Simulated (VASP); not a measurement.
Wanted: the native input for a VASP 6.6.1 run.

```
Task                   : single point
Functional             : LDA
Potentials or basis    : VASP PAW LDA potentials, release 64 (Mg_sv, O)
Cutoff                 : 600 eV
k mesh                 : 6 × 6 × 4
Occupations            : gaussian, width 0.01 eV
Spin                   : no spin polarisation
Dipole correction      : no
Further INCAR settings : ALGO = Normal; EDIFF = 1e-06; NBANDS = 24
```

The structure of MgO lies in POSCAR:

```
MgO
1.0
    3.4840197850      0.0000000000      0.0000000000
   -1.7420098925      3.0172496411      0.0000000000
    0.0000000000      0.0000000000      4.1853204440
Mg O
2 2
Direct
    0.3333333333      0.6666666667      0.2500000000
    0.6666666667      0.3333333333      0.7500000000
    0.6666666667      0.3333333333      0.2500000000
    0.3333333333      0.6666666667      0.7500000000
```

One way to write it, as run:

INCAR

```
PREC = Accurate
ENCUT = 600
EDIFF = 1E-6
ISMEAR = 0
SIGMA = 0.01
LREAL = F
LASPH = T
NELM = 120
ALGO = Normal
ISIF = 2
LWAVE = F
LCHARG = F
NBANDS = 24
GGA_COMPAT = F
```

KPOINTS

```
regular mesh
0
Gamma
  6 6 4
```

Potentials or basis: VASP PAW LDA potentials, release 64 (Mg_sv, O).

Launch:

```sh
$ cat potpaw_LDA.64/Mg_sv/POTCAR potpaw_LDA.64/O/POTCAR > POTCAR
$ mpirun -np 1 vasp_std > vasp.out
```

Results of the run:

```yaml
Pressure: -3.8 GPa
Band_gap_on_the_k_mesh: 3.34 eV, direct
```

Caveat: the cutoff is under 1.25 times the usual one of these potentials, so pressure, stress and relaxed cells hold a basis-set (Pulay) error.

Run time: 24 s on 1 thread of AMD EPYC 9R45 (Zen 5), with other jobs on the host, peak memory 0.12 GiB.

Refining the calculation:

There is a fault in the input of the VASP run above. ENCUT = 600 eV leaves little margin over the default cutoff (ENMAX) of the Mg_sv potential. An incomplete basis shows most in the stress, where it acts as a false pressure (Pulay stress), and so also in a relaxed cell. The usual choice for stresses is about 1.3 times the largest ENMAX.

The run was repeated with this line in the INCAR, and nothing else changed:

```
ENCUT = 650
```

|  | first run | second run |
| --- | --- | --- |
| pressure (GPa) | -3.79 | -4.11 |
| gap on the k mesh (eV) | 3.34 | 3.34 |

With the change the pressure falls by 0.32 GPa. As far as this setting goes, the second run's values are the better ones. The other settings and the input cell are as before, and weren't tested.

Both runs used VASP 6.6.1, the later one in a build with local bug fixes that don't change this comparison. The second took 12 s on one core of an Intel Xeon 6975P-C, on a shared host.
